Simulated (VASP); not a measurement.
# SbW2 (Fm-3m) in VASP: further runs

The runs below take SbW2 through band structure, electric field gradients, with r2SCAN+D4+U, r2SCAN.

Program: VASP 6.6.1. These are calculated values, not measurements. Logs are shortened: lines on timing, memory, paths and dates and some standing lists are left out, and cuts for length are marked.

## Step 1: Starting point

Symmetry: Fm-3m, No. 225, cubic system. The conventional cell has a = 6.266 Å, b = 6.266 Å, c = 6.266 Å, α = 90.00°, β = 90.00°, γ = 90.00°. Sb (site symmetry m-3m) is surrounded by 8 W at 2.71 Å. Around W (site symmetry -43m) lie 4 Sb at 2.71 Å.

The cell was built by a generator and needn't be a form met in nature.

## Step 2: Band structure, r2SCAN+D4+U, spin-orbit coupling, no magnetisation

INCAR reads:

```
ALGO     = Normal         # electronic algorithm
EDIFF    = 1E-6           # SCF threshold, eV
ENCUT    = 520            # plane-wave cutoff, eV
GGA_COMPAT= False        
ISIF     = 2              # what is computed and relaxed
ISMEAR   = 1              # smearing method
IVDW     = 13             # dispersion correction
LASPH    = True           # aspherical terms in the spheres
LCHARG   = False          # write CHGCAR
LDAU     = True           # DFT+U
LDAUJ    = 0 0          
LDAUL    = -1 2           # shell
LDAUPRINT= 1            
LDAUTYPE = 2            
LDAUU    = 0 3            # U, eV
LMAXMIX  = 4              # l up to which the mixer works
LMIXTAU  = True         
LORBIT   = 11             # projections on sites
LREAL    = False          # projectors in reciprocal space
LSORBIT  = True           # spin-orbit coupling
LWAVE    = False          # write WAVECAR
MAGMOM   = 0 0 0 0 0 0 0 0 0 # initial moments
METAGGA  = R2SCAN         # meta-GGA
NBANDS   = 46             # bands
NELM     = 100            # most SCF steps
PREC     = Accurate       # precision mode
SIGMA    = 0.1            # smearing width, eV
VDW_A1   = 0.51559235   
VDW_A2   = 5.77342911   
VDW_S6   = 1.0          
VDW_S8   = 0.6018749
```

KPOINTS reads:

```
k-points
0
Gamma
  5 5 5
```

POSCAR reads:

```
SbW2
1.0
    0.0000000000      3.1330100000      3.1330100000
    3.1330100000      0.0000000000      3.1330100000
    3.1330100000      3.1330100000      0.0000000000
Sb W
1 2
Direct
    0.5000000000      0.5000000000      0.5000000000
    0.2500000000      0.2500000000      0.2500000000
    0.7500000000      0.7500000000      0.7500000000
```

KPOINTS_OPT reads:

```
path GXWKGLUWLK,UX
10
line-mode
reciprocal
 0.0000000000  0.0000000000  0.0000000000  G
 0.5000000000  0.0000000000  0.5000000000  X

 0.5000000000  0.0000000000  0.5000000000  X
 0.5000000000  0.2500000000  0.7500000000  W

 0.5000000000  0.2500000000  0.7500000000  W
 0.3750000000  0.3750000000  0.7500000000  K

 0.3750000000  0.3750000000  0.7500000000  K
 0.0000000000  0.0000000000  0.0000000000  G

 0.0000000000  0.0000000000  0.0000000000  G
 0.5000000000  0.5000000000  0.5000000000  L

 0.5000000000  0.5000000000  0.5000000000  L
 0.6250000000  0.2500000000  0.6250000000  U

 0.6250000000  0.2500000000  0.6250000000  U
 0.5000000000  0.2500000000  0.7500000000  W

 0.5000000000  0.2500000000  0.7500000000  W
 0.5000000000  0.5000000000  0.5000000000  L

 0.5000000000  0.5000000000  0.5000000000  L
 0.3750000000  0.3750000000  0.7500000000  K

 0.6250000000  0.2500000000  0.6250000000  U
 0.5000000000  0.0000000000  0.5000000000  X
```

Potentials or basis: VASP PAW PBE potentials, release 64 (Sb, W_sv).

The run is started by

```bash
$ cat potpaw_PBE.64/Sb/POTCAR potpaw_PBE.64/W_sv/POTCAR > POTCAR
$ mpirun -np 1 vasp_ncl > vasp.out
```

OUTCAR:

```text
EDIFF = 1E-6
   ENCUT = 520
   ISIF = 2
   ISMEAR = 1
   IVDW = 13
   LASPH = True
   LORBIT = 11
   LREAL = False
   LSORBIT = True
   METAGGA = R2SCAN
   NELM = 100
   PREC = Accurate

 ion  position               nearest neighbor table
   1  0.500  0.500  0.500-   2 2.71   2 2.71   2 2.71   3 2.71   3 2.71   3 2.71   3 2.71   2 2.71

   2  0.250  0.250  0.250-   1 2.71   1 2.71   1 2.71   1 2.71   3 3.13   3 3.13   3 3.13   3 3.13
                             3 3.13   3 3.13
   3  0.750  0.750  0.750-   1 2.71   1 2.71   1 2.71   1 2.71   2 3.13   2 3.13   2 3.13   2 3.13
                             2 3.13   2 3.13

  LATTYP: Found a face centered cubic cell.
 ALAT       =     6.2660200000

  Lattice vectors:

 A1 = (   0.0000000000,   3.1330100000,   3.1330100000)
 A2 = (   3.1330100000,   0.0000000000,   3.1330100000)
 A3 = (   3.1330100000,   3.1330100000,   0.0000000000)

Analysis of symmetry for initial positions (statically):
=====================================================================
 Subroutine PRICEL returns:
 Original cell was already a primitive cell.

 Routine SETGRP: Setting up the symmetry group for a
 face centered cubic supercell.

 Subroutine GETGRP returns: Found 48 space group operations
 (whereof 48 operations were pure point group operations)
 out of a pool of 48 trial point group operations.

The static configuration has the point symmetry O_h .

Analysis of symmetry for dynamics (positions and initial velocities):
=====================================================================
 Subroutine PRICEL returns:
 Original cell was already a primitive cell.

 Routine SETGRP: Setting up the symmetry group for a
 face centered cubic supercell.

 Subroutine GETGRP returns: Found 48 space group operations
 (whereof 48 operations were pure point group operations)
 out of a pool of 48 trial point group operations.

The dynamic configuration has the point symmetry O_h .

Analysis of structural, dynamic, and magnetic symmetry:
=====================================================================
 Subroutine PRICEL returns:
[... 749 lines left out ...]
  --------------------------------------------------------------------------------------
  -------------------------------------------------------------------------------------
  Total       0.08660     0.08660     0.08660     0.00000    -0.00000     0.00000
  in kB       2.25578     2.25578     2.25578     0.00000    -0.00000     0.00000
  external pressure =        2.26 kB  Pullay stress =        0.00 kB

 VOLUME and BASIS-vectors are now :
 -----------------------------------------------------------------------------
  energy-cutoff  :      520.00
  volume of cell :       61.51
      direct lattice vectors                 reciprocal lattice vectors
     0.000000000  3.133010000  3.133010000    -0.159590937  0.159590937  0.159590937
     3.133010000  0.000000000  3.133010000     0.159590937 -0.159590937  0.159590937
     3.133010000  3.133010000  0.000000000     0.159590937  0.159590937 -0.159590937

 POSITION                                       TOTAL-FORCE (eV/Angst)
 -----------------------------------------------------------------------------------
      3.13301      3.13301      3.13301        -0.000000      0.000000      0.000000
      1.56651      1.56651      1.56651         0.000000     -0.000000     -0.000000
      4.69951      4.69951      4.69951         0.000000      0.000000      0.000000
 -----------------------------------------------------------------------------------
    total drift:                                0.000000      0.000000      0.000000

  FREE ENERGIE OF THE ION-ELECTRON SYSTEM (eV)
  ---------------------------------------------------
  free  energy   TOTEN  =      -119.4613372750 eV

  energy  without entropy=     -119.4525261509  energy(sigma->0) =     -119.45840023

 Spin-Orbit-Coupling matrix elements

 Ion:    1  E_soc:     -0.1210336
 l=   1
     0.0000000    -0.0203602    -0.0203602
    -0.0203602     0.0000000    -0.0203602
    -0.0203602    -0.0203602     0.0000000
 l=   2
     0.0000000     0.0002652     0.0000000     0.0002652    -0.0000773
     0.0002652     0.0000000    -0.0000579     0.0002652    -0.0000193
     0.0000000    -0.0000579     0.0000000    -0.0000579     0.0000000
     0.0002652     0.0002652    -0.0000579     0.0000000    -0.0000193
    -0.0000773    -0.0000193     0.0000000    -0.0000193     0.0000000
 l=   3
     0.0000000     0.0000000     0.0000000     0.0000000     0.0000000     0.0000000     0.0000000
     0.0000000     0.0000000     0.0000000     0.0000000     0.0000000     0.0000000     0.0000000
     0.0000000     0.0000000     0.0000000     0.0000000     0.0000000     0.0000000     0.0000000
     0.0000000     0.0000000     0.0000000     0.0000000     0.0000000     0.0000000     0.0000000
[... 29 lines left out ...]
 l=   2
     0.0000000    -0.0130649     0.0000000    -0.0130649    -0.0523791
    -0.0130649     0.0000000    -0.0392843    -0.0130649    -0.0130948
     0.0000000    -0.0392843     0.0000000    -0.0392843     0.0000000
    -0.0130649    -0.0130649    -0.0392843     0.0000000    -0.0130948
    -0.0523791    -0.0130948     0.0000000    -0.0130948     0.0000000
 l=   3
     0.0000000     0.0000000     0.0000000     0.0000000     0.0000000     0.0000000     0.0000000
     0.0000000     0.0000000     0.0000000     0.0000000     0.0000000     0.0000000     0.0000000
     0.0000000     0.0000000     0.0000000     0.0000000     0.0000000     0.0000000     0.0000000
     0.0000000     0.0000000     0.0000000     0.0000000     0.0000000     0.0000000     0.0000000
     0.0000000     0.0000000     0.0000000     0.0000000     0.0000000     0.0000000     0.0000000
     0.0000000     0.0000000     0.0000000     0.0000000     0.0000000     0.0000000     0.0000000
     0.0000000     0.0000000     0.0000000     0.0000000     0.0000000     0.0000000     0.0000000

 total charge

# of ion       s       p       d       tot
------------------------------------------
    1        1.031   1.483   0.159   2.673
    2        2.329   6.203   3.340  11.872
    3        2.329   6.203   3.340  11.872
--------------------------------------------------
tot          5.689  13.888   6.839  26.416

 magnetization (x)

# of ion       s       p       d       tot
------------------------------------------
    1       -0.000  -0.000   0.000  -0.000
    2        0.000   0.000   0.000   0.000
    3        0.000   0.000   0.000   0.000
--------------------------------------------------
tot         -0.000  -0.000   0.000  -0.000

 magnetization (y)

# of ion       s       p       d       tot
------------------------------------------
    1       -0.000   0.000   0.000  -0.000
    2        0.000   0.000  -0.000  -0.000
    3        0.000   0.000   0.000   0.000
--------------------------------------------------
tot         -0.000   0.000   0.000  -0.000

 magnetization (z)

# of ion       s       p       d       tot
------------------------------------------
    1        0.000   0.000   0.000   0.000
    2       -0.000   0.000   0.000  -0.000
    3       -0.000   0.000   0.000  -0.000
--------------------------------------------------
tot         -0.000   0.000   0.000  -0.000
```

stdout:

```text
POSCAR found type information on POSCAR SbW
 POSCAR found :  2 types and       3 ions
 scaLAPACK will be used
 -----------------------------------------------------------------------------
|                                                                             |
|                                                                             |
|     You enforced a specific xc type in the INCAR file but a different [...] |
|     I HOPE YOU KNOW WHAT YOU ARE DOING!                                     |
|                                                                             |
 -----------------------------------------------------------------------------

 LDA part: xc-table for (None), standard interpolation
 POSCAR, INCAR and KPOINTS ok, starting setup
 FFT: planning ... GRIDC
 FFT: planning ... GRID_SOFT
 FFT: planning ... GRID
 WAVECAR not read
 entering main loop
 Start KPOINTS_OPT (optional k-point list driver)
k-point batch [1-10\100]
k-point batch [11-20\100]
k-point batch [21-30\100]
k-point batch [31-40\100]
k-point batch [41-50\100]
k-point batch [51-60\100]
k-point batch [61-70\100]
k-point batch [71-80\100]
k-point batch [81-90\100]
k-point batch [91-100\100]
```

It took 19 min on 1 thread of Intel Xeon 6975P-C (Granite Rapids), shared host; peak memory 0.46 GiB.

Results:

| Quantity | Value |
| --- | --- |
| Free energy | -119.4613 eV |
| Pressure | 0.2 GPa |
| Valence electrons inside the program's atomic spheres | Sb 2.67; W 11.87 |
| Dispersion energy per atom | -0.195 eV |

Caveat: the PAW data sets were made with another functional, which shifts forces and pressure a little; the U is typed as a test and isn't derived for this compound.

## Step 3: Electric field gradients, r2SCAN

INCAR reads:

```
  ALGO = Normal
  EDIFF = 1E-8
  ENCUT = 520
  ISIF = 2
  ISMEAR = -1
  LASPH = True
  LCHARG = False
  LEFG = True
  LMIXTAU = True
  LREAL = False
  LWAVE = False
  METAGGA = R2SCAN
  NELM = 100
  PREC = Accurate
  SIGMA = 0.02
```

KPOINTS reads:

```
k-points
0
Gamma
  7 7 7
```

POSCAR is that of step 2.

Potentials or basis: VASP PAW PBE potentials, release 64 (Sb, W_sv).

The run is started by

```bash
$ cat potpaw_PBE.64/Sb/POTCAR potpaw_PBE.64/W_sv/POTCAR > POTCAR
$ mpirun -np 1 vasp_std > vasp.out
```

OUTCAR:

```text
EDIFF = 1E-8
   ENCUT = 520
   ISIF = 2
   ISMEAR = -1
   LASPH = True
   LREAL = False
   METAGGA = R2SCAN
   NELM = 100
   PREC = Accurate

 ion  position               nearest neighbor table
   1  0.500  0.500  0.500-   2 2.71   2 2.71   2 2.71   3 2.71   3 2.71   3 2.71   3 2.71   2 2.71

   2  0.250  0.250  0.250-   1 2.71   1 2.71   1 2.71   1 2.71   3 3.13   3 3.13   3 3.13   3 3.13
                             3 3.13   3 3.13
   3  0.750  0.750  0.750-   1 2.71   1 2.71   1 2.71   1 2.71   2 3.13   2 3.13   2 3.13   2 3.13
                             2 3.13   2 3.13

  LATTYP: Found a face centered cubic cell.
 ALAT       =     6.2660200000

  Lattice vectors:

 A1 = (   0.0000000000,   3.1330100000,   3.1330100000)
 A2 = (   3.1330100000,   0.0000000000,   3.1330100000)
 A3 = (   3.1330100000,   3.1330100000,   0.0000000000)

Analysis of symmetry for initial positions (statically):
=====================================================================
 Subroutine PRICEL returns:
 Original cell was already a primitive cell.
[... 653 lines left out ...]

 POSITION                                       TOTAL-FORCE (eV/Angst)
 -----------------------------------------------------------------------------------
      3.13301      3.13301      3.13301        -0.000000     -0.000000     -0.000000
      1.56651      1.56651      1.56651        -0.000000     -0.000000     -0.000000
      4.69951      4.69951      4.69951         0.000000      0.000000      0.000000
 -----------------------------------------------------------------------------------
    total drift:                                0.000000      0.000000      0.000000

  FREE ENERGIE OF THE ION-ELECTRON SYSTEM (eV)
  ---------------------------------------------------
  free  energy   TOTEN  =      -123.7391761532 eV

  energy  without entropy=     -123.7340425898  energy(sigma->0) =     -123.73660937

 Electric field gradients (V/A^2)
---------------------------------------------------------------------
 ion       V_xx      V_yy      V_zz      V_xy      V_xz      V_yz
---------------------------------------------------------------------
   1      -0.000     0.000    -0.000    -0.000    -0.000    -0.000
   2      -0.000    -0.000     0.000    -0.000    -0.000    -0.000
   3      -0.000    -0.000     0.000    -0.000    -0.000    -0.000
---------------------------------------------------------------------

 Electric field gradients after diagonalization (V/A^2)
 (convention: |V_zz| > |V_xx| > |V_yy|)
----------------------------------------------------------------------
 ion       V_xx      V_yy      V_zz     asymmetry (V_yy - V_xx)/ V_zz
----------------------------------------------------------------------
   1       0.000     0.000    -0.000       0.000
   2       0.000     0.000    -0.001       0.000
   3       0.000     0.000    -0.001       0.000
----------------------------------------------------------------------

           NMR quadrupolar parameters

 Cq : quadrupolar parameter    Cq=e*Q*V_zz/h
 eta: asymmetry parameters     (V_yy - V_xx)/ V_zz
 Q  : nuclear electric quadrupole moment in mb (millibarn)
----------------------------------------------------------------------
 ion       Cq(MHz)       eta       Q (mb)
----------------------------------------------------------------------
   1      -0.000       0.000       1.000
   2      -0.000       0.000       1.000
   3      -0.000       0.000       1.000
----------------------------------------------------------------------
```

OSZICAR:

```text
N       E                     dE             d eps       ncg     rms          rms(c)
DAV:   1     0.251037363575E+03    0.25104E+03   -0.19795E+04   880   0.173E+03
DAV:   2    -0.117444758815E+03   -0.36848E+03   -0.36014E+03   916   0.500E+02
DAV:   3    -0.132156495217E+03   -0.14712E+02   -0.14110E+02  1036   0.940E+01
DAV:   4    -0.132580314373E+03   -0.42382E+00   -0.41532E+00  1092   0.149E+01
[... 14 lines left out ...]
DAV:  19    -0.123739175608E+03   -0.77809E-05   -0.98159E-06   816   0.214E-02    0.208E-03
DAV:  20    -0.123739175937E+03   -0.32829E-06   -0.20571E-07   796   0.323E-03    0.159E-03
DAV:  21    -0.123739175995E+03   -0.58262E-07   -0.31352E-08   712   0.170E-03    0.165E-03
DAV:  22    -0.123739176156E+03   -0.16091E-06   -0.11314E-07   668   0.214E-03    0.681E-04
DAV:  23    -0.123739176153E+03    0.25598E-08   -0.64314E-09   476   0.667E-04
   1 F= -.12373918E+03 E0= -.12373661E+03  d E =-.513356E-02
```

stdout:

```text
POSCAR found type information on POSCAR SbW
 POSCAR found :  2 types and       3 ions
 scaLAPACK will be used
 -----------------------------------------------------------------------------
|                                                                             |
|                                                                             |
|     You enforced a specific xc type in the INCAR file but a different [...] |
[... 27 lines left out ...]
|     since the presence of unoccupied bands improves wavefunction            |
|     prediction and helps to suppress 'band-crossings'.                      |
|                                                                             |
 -----------------------------------------------------------------------------

ion   1

ion   2

ion   3
```

Wall time 82 s (1 thread of Intel Xeon 6975P-C (Granite Rapids), shared host); peak memory 0.21 GiB.

What came out:

```yaml
Free_energy: -123.7392 eV
Pressure: -2.7 GPa
```

Electric field gradients, principal values (V/Å²):
```csv
atom,Vxx,Vyy,Vzz
1 Sb,0.000,0.000,0.000
2 W,0.000,0.000,-0.001
3 W,0.000,0.000,-0.001
```

Caveat: the PAW data sets were made with another functional, which shifts forces and pressure a little. The run has no spin-orbit coupling, so splittings on Sb, W are missing.

[end of part 1 of 2]

Refining the calculation:

There is a warning in the output of one of the VASP runs behind these results (SbW2, r2SCAN, 7×7×7 mesh):

```
Your highest band is occupied at some k-points! Unless you are
performing a calculation for an insulator or semiconductor, without
unoccupied bands, you have included TOO FEW BANDS!! Please increase
the parameter NBANDS in file INCAR to ensure that the highest band
is unoccupied at all k-points. It is always recommended to include
a few unoccupied bands to accelerate the convergence of
molecular-dynamics runs (even for insulators or semiconductors),
since the presence of unoccupied bands improves wavefunction
prediction and helps to suppress 'band-crossings'.
```

With 20 bands the highest one wasn't always empty. A run without an empty band can't tell whether further states should be occupied, and if they should, its results are off.

The run was repeated with this line in the INCAR, and nothing else changed:

```
NBANDS = 28
```

The warning no longer appears.

|  | first run | second run |
| --- | --- | --- |
| energy per atom, σ → 0 (eV) | -41.2455 | -41.2455 |
| pressure (GPa) | -2.73 | -2.73 |

Here the values hardly move, which could only be known by checking.

Both runs used VASP 6.6.1, the later one in a build with local bug fixes. The second took 173 s on one core of an Intel Xeon 6975P-C, on a shared host.
